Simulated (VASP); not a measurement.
# Lattice of Si2W, functional by functional, part 2 of 2

Aim: relax Si2W at several levels of theory and compare the cells. The starting structure is a measured crystal structure from the Crystallography Open Database. The first relaxation on each setting starts from this cell expanded by 3 % in volume.

VASP 6.6.1.

Results so far: PBEsol 13.35 Å³ an atom; LDA 13.16 Å³ an atom; PBE 13.63 Å³ an atom; PBEsol + D3(BJ) 12.98 Å³ an atom.

**6. Relaxation with r2SCAN**

Level of this step: r2SCAN; plane waves and PAW (W, Si) (VASP).

r2SCAN adds the kinetic-energy density, costs more than a GGA and is run with LASPH. This run starts from the cell of an earlier relaxation, which isn't shown; the restart sets up the plane waves anew.

INCAR reads:

```
SYSTEM = Si2W
PREC = Accurate
ENCUT = 450
EDIFF = 1E-06
NELM = 100
ISMEAR = 0
SIGMA = 0.05
LREAL = .FALSE.
ALGO = Normal
METAGGA = R2SCAN
LASPH = .TRUE.
NBANDS = 13
LORBIT = 11
LWAVE = .FALSE.
LCHARG = .FALSE.
KPAR = 4
IBRION = 2
NSW = 50
ISIF = 3
EDIFFG = -0.006
```

POSCAR reads:

```
Si2W
1.0
    0.0000000000     -3.2073033583      0.0000000000
   -3.2073033583      0.0000000000      0.0000000000
    1.6036516792     -1.6036516792     -3.9002741559
W Si
1 2
Direct
    0.0000000000      0.0000000000      0.0000000000
    0.6652622553      0.3347377447      0.6694754894
    0.3347377447      0.6652622553      0.3305245106
```

KPOINTS reads:

```
Automatic mesh
0
Gamma
12 12 12
0 0 0
```

Potentials, in the order of the species: W and Si (PBE family, release 64).

Run with:

```console
mpirun -np 4 vasp_std
```

Output:

```text
[banner, memory and clock lines left out]
running    4 mpi-ranks, on    1 nodes
[...]
[... a notice as in an earlier step ...]

 LDA part: xc-table for (None), standard interpolation
 POSCAR, INCAR and KPOINTS ok, starting setup
[...]
entering main loop
       N       E                     dE             d eps       ncg     rms          rms(c)
DAV:   1    -0.187443795482E+02   -0.18744E+02   -0.57439E+03  4262   0.865E+02
DAV:   2    -0.686197054812E+02   -0.49875E+02   -0.45284E+02  5255   0.183E+02
DAV:   3    -0.708960574604E+02   -0.22764E+01   -0.22058E+01  5715   0.325E+01
DAV:   4    -0.709250213980E+02   -0.28964E-01   -0.28938E-01  5043   0.420E+00
[...]
DAV:  11    -0.699553270737E+02   -0.16520E-04   -0.49566E-05  5089   0.555E-02    0.142E-02
DAV:  12    -0.699553335338E+02   -0.64601E-05   -0.10658E-05  5026   0.258E-02    0.799E-03
DAV:  13    -0.699553343242E+02   -0.79038E-06   -0.76066E-07  3109   0.708E-03
   1 F= -.69955334E+02 E0= -.69955162E+02  d E =-.699553E+02
[...]
reached required accuracy - stopping structural energy minimisation
```

The job ended after 72 s (4 MPI ranks of AMD EPYC 7R43, shared host; peak memory 0.69 GiB; 4.7 min of CPU time).

From OUTCAR (step 6):

```text
  Total        0.0060541      0.0060541     -0.0118665      0.0000000     -0.0000000      0.0000000
  in kB        0.2417600      0.2417600     -0.4738685      0.0000000     -0.0000000      0.0000000
  external PRESSURE =       0.0032171 kB  Pullay stress =       0.0000000 kB

 POSITION                                       TOTAL-FORCE (eV/Angst)
 -----------------------------------------------------------------------------------
      0.00000      0.00000      0.00000         0.000000      0.000000      0.000000
      0.00000     -3.20730     -2.61114        -0.000000      0.000000      0.005827
     -1.60365     -1.60365     -1.28914         0.000000     -0.000000     -0.005827
 -----------------------------------------------------------------------------------
    total drift:                               -0.000000     -0.000000      0.000000

  FREE ENERGIE OF THE ION-ELECTRON SYSTEM (eV)
  ---------------------------------------------------
  free  energy   TOTEN  =       -69.9553343242 eV

  energy  without entropy=      -69.9549905633  energy(sigma->0) =      -69.95516244

[... 2 parts as in an earlier step ...]

[... 2 further parts left out ...]
[key lines of the parts left out:]
E-fermi :  10.5969
```

With r2SCAN the relaxed cell holds 13.374 Å³ an atom, -0.78 % against the measured cell, with a = 3.207 Å and c = 7.801 Å. That is +0.21 % from PBEsol.

**7. Relaxation with PBEsol+U (W d 6.2 eV)**

The U is chosen by hand, not computed for this crystal, and pushes the named shell towards whole occupations.

Changes to INCAR since step 6:

```diff
@@ -9,5 +9,12 @@
 ALGO = Normal
-METAGGA = R2SCAN
+GGA = PS
+NBANDS = 13
+LDAU = .TRUE.
+LDAUTYPE = 2
+LDAUL = 2 -1
+LDAUU = 6.2 0
+LDAUJ = 0 0
+LDAUPRINT = 1
 LASPH = .TRUE.
-NBANDS = 13
+LMAXMIX = 4
 LORBIT = 11
```

POSCAR reads:

```
Si2W
1.0
    0.0000000000     -3.2456218715      0.0000000000
   -3.2456218715      0.0000000000      0.0000000000
    1.6228109358     -1.6228109358     -3.9537144022
W Si
1 2
Direct
    0.0000000000      0.0000000000      0.0000000000
    0.6653000000      0.3347000000      0.6694000000
    0.3347000000      0.6653000000      0.3306000000
```

KPOINTS is that of step 6.

Run with:

```console
mpirun -np 4 vasp_std
```

Output:

```text
[... set-up lines as in an earlier step ...]
 entering main loop
       N       E                     dE             d eps       ncg     rms          rms(c)
DAV:   1     0.264067941937E+02    0.26407E+02   -0.54984E+03  4302   0.830E+02
DAV:   2    -0.183347266152E+02   -0.44742E+02   -0.40556E+02  5421   0.165E+02
DAV:   3    -0.203589649553E+02   -0.20242E+01   -0.19624E+01  5847   0.294E+01
DAV:   4    -0.203923060663E+02   -0.33341E-01   -0.33293E-01  5160   0.440E+00
[...]
DAV:  40    -0.815293077942E+04    0.42022E+04   -0.24758E+02  5751   0.188E+02    0.142E+04
DAV:  41    -0.180203293702E+04    0.63509E+04   -0.10063E+02  6369   0.177E+02    0.154E+04
DAV:  42     0.733834615079E+05    0.75185E+05   -0.33276E+05  7996   0.621E+03    0.539E+03
 -----------------------------------------------------------------------------
|                                                                             |
|     EEEEEEE  RRRRRR   RRRRRR   OOOOOOO  RRRRRR      ###     ###     ###     |
|     E        R     R  R     R  O     O  R     R     ###     ###     ###     |
|     E        R     R  R     R  O     O  R     R     ###     ###     ###     |
|     EEEEE    RRRRRR   RRRRRR   O     O  RRRRRR       #       #       #      |
|     E        R   R    R   R    O     O  R   R                               |
|     E        R    R   R    R   O     O  R    R      ###     ###     ###     |
|     EEEEEEE  R     R  R     R  OOOOOOO  R     R     ###     ###     ###     |
|                                                                             |
|     ERROR FEXCP: supplied Exchange-correletion table                        |
|      is too small, maximal index : 4911                                     |
|                                                                             |
|       ---->  I REFUSE TO CONTINUE WITH THIS SICK JOB ... BYE!!! <----       |
|                                                                             |
 -----------------------------------------------------------------------------

1
1
1
1
```

The job ended after 55 s (4 MPI ranks).

VASP stopped with this message: “ERROR FEXCP: supplied Exchange-correletion table is too small, maximal index : 4911”.

**8. Relaxation with LDA+U (W d 6.2 eV)**

Changes to INCAR since step 7:

```diff
@@ -9,3 +9,3 @@
 ALGO = Normal
-GGA = PS
+GGA = CA
 NBANDS = 13
```

POSCAR is that of step 7.

KPOINTS is that of step 7.

The projector-augmented-wave data sets are W and Si (LDA family, release 64).

Run with:

```console
mpirun -np 4 vasp_std
```

Output:

```text
[... set-up lines as in an earlier step ...]
 entering main loop
       N       E                     dE             d eps       ncg     rms          rms(c)
DAV:   1     0.251944791441E+02    0.25194E+02   -0.54967E+03  4286   0.828E+02
DAV:   2    -0.190935135050E+02   -0.44288E+02   -0.40269E+02  5388   0.157E+02
DAV:   3    -0.210121991808E+02   -0.19187E+01   -0.18646E+01  5828   0.289E+01
DAV:   4    -0.210388570512E+02   -0.26658E-01   -0.26620E-01  5001   0.381E+00
[...]
DAV:  61     0.129387684719E+06   -0.32310E+05   -0.11897E+03  5878   0.117E+03    0.234E+04
DAV:  62     0.130123315391E+06    0.73563E+03   -0.47593E+01  5326   0.130E+02    0.234E+04
DAV:  63     0.139686453340E+06    0.95631E+04   -0.60842E+00  6560   0.381E+01BRMIX: very serious problems
 the old and the new charge density differ
 old charge density:    14.00000 new   13.99462
BRMIX: very serious problems
 the old and the new charge density differ
 old charge density:    14.00000 new   13.99462
BRMIX: very serious problems
 the old and the new charge density differ
[...]
|     E        R   R    R   R    O     O  R   R                               |
|     E        R    R   R    R   O     O  R    R      ###     ###     ###     |
|     EEEEEEE  R     R  R     R  OOOOOOO  R     R     ###     ###     ###     |
|                                                                             |
|     Orbital orthonormalization failed in the inversion of matrix            |
|     LAPACK: Routine ZPOTRF failed! kpoint: 1 spin: 1                        |
|                                                                             |
|     Possible solutions for this issue are:                                  |
|     - Please check whether the atoms are too close to each other.           |
|     - Decreasing POTIM might help during relaxations or MDs.                |
|     - Deleting CHGCAR or WAVECAR if incompatible with the structure.        |
|     - Try calculating without symmetrizing (ISYM = 0 or ISYM = -1).         |
|     - As last resort: using a different PAW for some of the atoms.          |
|                                                                             |
|       ---->  I REFUSE TO CONTINUE WITH THIS SICK JOB ... BYE!!! <----       |
|                                                                             |
 -----------------------------------------------------------------------------

1
1
1
1
```

Run time: 2.1 min. Hardware: 4 MPI ranks.

VASP stopped with this message: “Orbital orthonormalization failed in the inversion of matrix LAPACK: Routine ZPOTRF failed! kpoint: 1 spin: 1”.

**9. Relaxation with r2SCAN + rVV10**

rVV10 adds a nonlocal correlation energy for dispersion. This run starts from the cell of an earlier relaxation, which isn't shown; the restart sets up the plane waves anew.

INCAR reads:

```
SYSTEM = Si2W
PREC = Accurate
ENCUT = 450
EDIFF = 1E-06
NELM = 100
ISMEAR = 0
SIGMA = 0.05
LREAL = .FALSE.
ALGO = Normal
METAGGA = R2SCAN
LUSE_VDW = .TRUE.
IVDW_NL = 2
BPARAM = 11.95
CPARAM = 0.0093
LASPH = .TRUE.
NBANDS = 13
LORBIT = 11
LWAVE = .FALSE.
LCHARG = .FALSE.
KPAR = 4
IBRION = 2
NSW = 50
ISIF = 3
EDIFFG = -0.006
```

POSCAR reads:

```
Si2W
1.0
    0.0000000000     -3.2039971674      0.0000000000
   -3.2039971674      0.0000000000      0.0000000000
    1.6019985837     -1.6019985837     -3.8973766115
W Si
1 2
Direct
    0.0000000000      0.0000000000      0.0000000000
    0.6653783966      0.3346216034      0.6692432067
    0.3346216034      0.6653783966      0.3307567933
```

KPOINTS is that of step 8.

Potentials, in the order of the species: W and Si (PBE family, release 64).

Run with:

```console
mpirun -np 4 vasp_std
```

Output:

```text
[banner, memory and clock lines left out]
running    4 mpi-ranks, on    1 nodes
[...]
|                                                                             |
|               ----> ADVICE to this user running VASP <----                  |
|                                                                             |
|     You have switched on vdW-DFT.                                           |
|     This routine was written and supplied by Jiri Klimes. We recommend      |
|     that you carefully read and cite the following publications:            |
|       J. Klimes, D.R. Bowler, A. Michelides                                 |
|          J. Phys.: Cond Matt. 22 022201 (2010)                              |
|       J. Klimes, D.R. Bowler, A. Michelides                                 |
|          Phys. Rev. B. 83, 195131 (2011)                                    |
|     and references therein.                                                 |
|                                                                             |

[...]
DAV:  11    -0.698006780840E+02   -0.15932E-04   -0.48207E-05  5044   0.547E-02    0.138E-02
Total rVV10 correction in eV:      0.1543143    21.4092026
Total rVV10 correction in eV:      0.1543143    21.4092026
Total rVV10 correction in eV:      0.1543143    21.4092026
Total rVV10 correction in eV:      0.1543143    21.4092026
DAV:  12    -0.698006840929E+02   -0.60090E-05   -0.99530E-06  5056   0.249E-02    0.776E-03
Total rVV10 correction in eV:      0.1543199    21.4092026
Total rVV10 correction in eV:      0.1543199    21.4092026
Total rVV10 correction in eV:      0.1543199    21.4092026
Total rVV10 correction in eV:      0.1543199    21.4092026
DAV:  13    -0.698006848391E+02   -0.74619E-06   -0.70331E-07  3029   0.681E-03
Total rVV10 correction in eV:      0.1543225    21.4092026
Total rVV10 correction in eV:      0.1543225    21.4092026
Total rVV10 correction in eV:      0.1543225    21.4092026
Total rVV10 correction in eV:      0.1543225    21.4092026
Total rVV10 correction in eV:      0.1543218    21.4092026
Total rVV10 correction in eV:      0.1543218    21.4092026
Total rVV10 correction in eV:      0.1543218    21.4092026
Total rVV10 correction in eV:      0.1543218    21.4092026
   1 F= -.69800685E+02 E0= -.69800524E+02  d E =-.698007E+02
[...]
reached required accuracy - stopping structural energy minimisation
```

It took 2.3 min on 4 MPI ranks; peak memory 1 GiB; 9.2 min of CPU time.

Parts of OUTCAR (step 9):

```text
  Total       -0.0018069     -0.0018069      0.0097576      0.0000000     -0.0000000      0.0000000
  in kB       -0.0723594     -0.0723594      0.3907488      0.0000000     -0.0000000      0.0000000
  external PRESSURE =       0.0820100 kB  Pullay stress =       0.0000000 kB

 POSITION                                       TOTAL-FORCE (eV/Angst)
 -----------------------------------------------------------------------------------
      0.00000      0.00000      0.00000        -0.000000     -0.000000      0.000000
     -0.00000     -3.20400     -2.60829        -0.000000      0.000000      0.000577
     -1.60200     -1.60200     -1.28908         0.000000     -0.000000     -0.000577
 -----------------------------------------------------------------------------------
    total drift:                               -0.000000      0.000000      0.000000

  FREE ENERGIE OF THE ION-ELECTRON SYSTEM (eV)
  ---------------------------------------------------
  free  energy   TOTEN  =       -69.8006848391 eV

  energy  without entropy=      -69.8003630973  energy(sigma->0) =      -69.80052397

[... 2 parts as in an earlier step ...]

[... 2 further parts left out ...]
[key lines of the parts left out:]
E-fermi :  10.6345
```

With r2SCAN + rVV10 the relaxed cell holds 13.336 Å³ an atom, -1.06 % against the measured cell, with a = 3.204 Å and c = 7.795 Å. That is -0.07 % from PBEsol.

**10. All runs side by side**

```tsv
level	ended	volume (Å³/atom)	against the measured cell (%)	a (Å)	c (Å)	pressure left (GPa)	core minutes
PBEsol	converged	13.346	-0.98	3.201	7.8147	0.01	9.13
LDA	converged	13.156	-2.39	3.186	7.7767	0.0	8.4
PBE	converged	13.629	1.12	3.2251	7.8622	0.02	7.33
PBEsol + D3(BJ)	converged	12.98	-3.7	3.1692	7.7537	0.01	7.72
r2SCAN	converged	13.374	-0.78	3.2073	7.8005	0.0	26.8
PBEsol+U (W d 6.2 eV)	stopped by VASP	-	-	-	-	-	3.67
LDA+U (W d 6.2 eV)	stopped by VASP	-	-	-	-	-	8.47
r2SCAN + rVV10	converged	13.336	-1.06	3.204	7.7948	0.01	44.3
```

Core minutes are wall time times ranks, summed over the relaxations behind a row (those for a bulk modulus apart), on shared hosts.

**11. Results**

```
volume, PBEsol          : 13.35 Å³/atom
volume, LDA             : 13.16 Å³/atom
volume, PBE             : 13.63 Å³/atom
volume, PBEsol + D3(BJ) : 12.98 Å³/atom
volume, r2SCAN          : 13.37 Å³/atom
volume, r2SCAN + rVV10  : 13.34 Å³/atom
```

Across 6 levels the volume of Si2W spans 5.0 %, from 12.98 Å³ an atom (PBEsol + D3(BJ)) to 13.63 Å³ (PBE). Against the measured volume of the starting structure, r2SCAN comes nearest (-0.8 %) and PBEsol + D3(BJ) lies farthest (-3.7 %). The measured cell holds zero-point expansion and, unless it was taken cold, thermal expansion, which the runs lack, so small differences decide nothing. Adding D3(BJ) to PBEsol changes the volume by -2.7 %. Adding rVV10 to r2SCAN changes the volume by -0.3 %. Spin-orbit coupling is left out of all runs, which can matter with elements this heavy. All runs keep the symmetry of the start, so they can't find a distortion of lower symmetry. No result to use came from PBEsol+U (W d 6.2 eV) and LDA+U (W d 6.2 eV). Further runs on this material are not shown.

**Going back to the run that failed**

The cell relaxation in step 7 stopped with an error:

```text
|     ERROR FEXCP: supplied Exchange-correletion table                        |
|      is too small, maximal index : 4911                                     |
```

The new tries, beside the failed run:

| run | outcome | wall time |
| --- | --- | --- |
| first run | stopped with an error | 55 s |
| the same settings | stopped with an error | 28 s |
| gentler mixing of the density and more electronic steps | stopped with an error | 52 s |
| the data sets W_sv_GW + Si_GW at 520 eV and more electronic steps | converged after 6 ionic steps | 64 s |

The first run was on 4 MPI ranks of AMD EPYC 7R43 (Zen 3), shared host. The new runs used another build of VASP 6.6.1, on 4 MPI ranks of AMD EPYC (Zen 5) in a virtual machine, shared host. The input that worked differs from the first in these lines:

```diff
-ENCUT = 450
+ENCUT = 520
-NELM = 100
+NELM = 300
-NBANDS = 13
```

Started by `mpirun -np 4 vasp_std`, it ends with:

```text
DAV:   3    -0.220675212229E+02    0.23021E-05   -0.23038E-05  6954   0.402E-02    0.348E-02
DAV:   4    -0.220675170895E+02    0.41334E-05   -0.90783E-06  5940   0.229E-02    0.978E-03
DAV:   5    -0.220675165647E+02    0.52473E-06   -0.47186E-06  4792   0.181E-02
   6 F= -.22067517E+02 E0= -.22067082E+02  d E =-.212688E-04
 trial-energy change:   -0.000021  1 .order   -0.000017   -0.000033   -0.000002
 step:   0.9266(harm=  0.9266)  dis= 0.00066  next Energy=   -22.067513 (dE=-0.175E-04)
 reached required accuracy - stopping structural energy minimisation
```

Among its results: energy -22.0671 eV; no gap; volume 13.698 Å³/atom; lattice constant a 3.232 Å; lattice constant c 7.867 Å. The run that converged has the data sets W_sv_GW and Si_GW in place of W and Si. Gentler mixing on the first data sets didn't help. The new run's energies have another zero than those of runs on the first data sets. A cycle that is hard to converge can have several self-consistent states close together, and this doesn't show that it found the lowest.

[Lines on the potential files, build, host, timing and source positions are cut from VASP's logs without a mark.]

[Logs are printed without paths, hosts, clocks, repeated set-up lines and the standing remarks that a program may print on its own settings, such as how far it seeks lower states.]

[Hosts, paths, dates, database ids (printed as entryN), source tags and the programs' standing remarks are cut or masked in the printed files.]
